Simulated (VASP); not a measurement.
Runs of VASP 6.6.1 on KMgF3. It takes space group Pm-3m (No. 221, cubic). Conventional cell: a = 3.986 Å, b = 3.986 Å, c = 3.986 Å, α = 90.00°, β = 90.00°, γ = 90.00°. K (site symmetry m-3m) has 12 F at 2.82 Å and 8 Mg at 3.45 Å within 3.7 Å. Within 2.6 Å of Mg (site symmetry m-3m) lie 6 F at 1.99 Å. Within 2.6 Å of F (site symmetry 4/mmm) lie 2 Mg at 1.99 Å. 

| level | potentials or basis | cutoff (eV) | mended | gap on the mesh (eV) | pressure (GPa) | relaxed volume (Å³/atom) |
| --- | --- | --- | --- | --- | --- | --- |
| RPBE | VASP PAW PBE potentials, release 64 (K_sv, Mg_sv, F) | 750 | yes | (a) | -0.1 | (b) |
| RPBE | VASP PAW PBE potentials, release 64 (K_sv, Mg_sv, F) | 600 | - | 6.84 | -0.1 | 14.14 |
| LDA | VASP PAW LDA potentials, release 64 (K_sv, Mg_sv, F) | 600 | - | 7.43 | 0.0 | 11.94 |
| LDA | VASP PAW LDA potentials, release 64 (K_sv, Mg_sv, F) | 750 | yes | (c) | 0.0 | 11.96 |

Alike in all rows: task relaxation of cell and atoms; no spin polarisation; cell relaxed; k mesh 6 × 6 × 6; smearing gaussian 0.01 eV.

Problem. Fill in the values left out.

Solution. (a) 6.87; (b) 14.08; (c) 7.41.

Caveats: the PAW data sets were made with another functional, which shifts forces and pressure a little (at least some runs); the cutoff is under 1.25 times the usual one of these potentials, so pressure, stress and relaxed cells hold a basis-set (Pulay) error (at least some runs).

A k mesh can miss the band edges.

Checking the settings:

There is a fault in the input of some of the VASP runs behind these results. With these potentials the plane-wave cutoff is too low for an accurate stress. An incomplete basis shows most in the stress, where it acts as a false pressure (Pulay stress), and so also in a relaxed cell. The usual choice for stresses is about 1.3 times the largest ENMAX.

The runs in the next table were repeated with the change shown and all else as before. No other runs are compared here.

| run | change | quantity | first run | second run |
| --- | --- | --- | --- | --- |
| KMgF3, RPBE, 6×6×6 mesh, K_sv Mg_sv | ENCUT 600 → 650 | relaxed volume per atom (Å³) | 14.14 | 14.13 |
| KMgF3, LDA, 6×6×6 mesh, K_sv Mg_sv | ENCUT 600 → 650 | relaxed volume per atom (Å³) | 11.94 | 11.93 |

The values in the table hardly move, which could only be known by checking.

All runs used VASP 6.6.1, the later ones in a build with local bug fixes that don't change this comparison. The second runs took 49 s to 92 s each on one core of an Intel Xeon, on a shared host.

The runs were launched with `mpirun -np 1 vasp_std > vasp.out`.
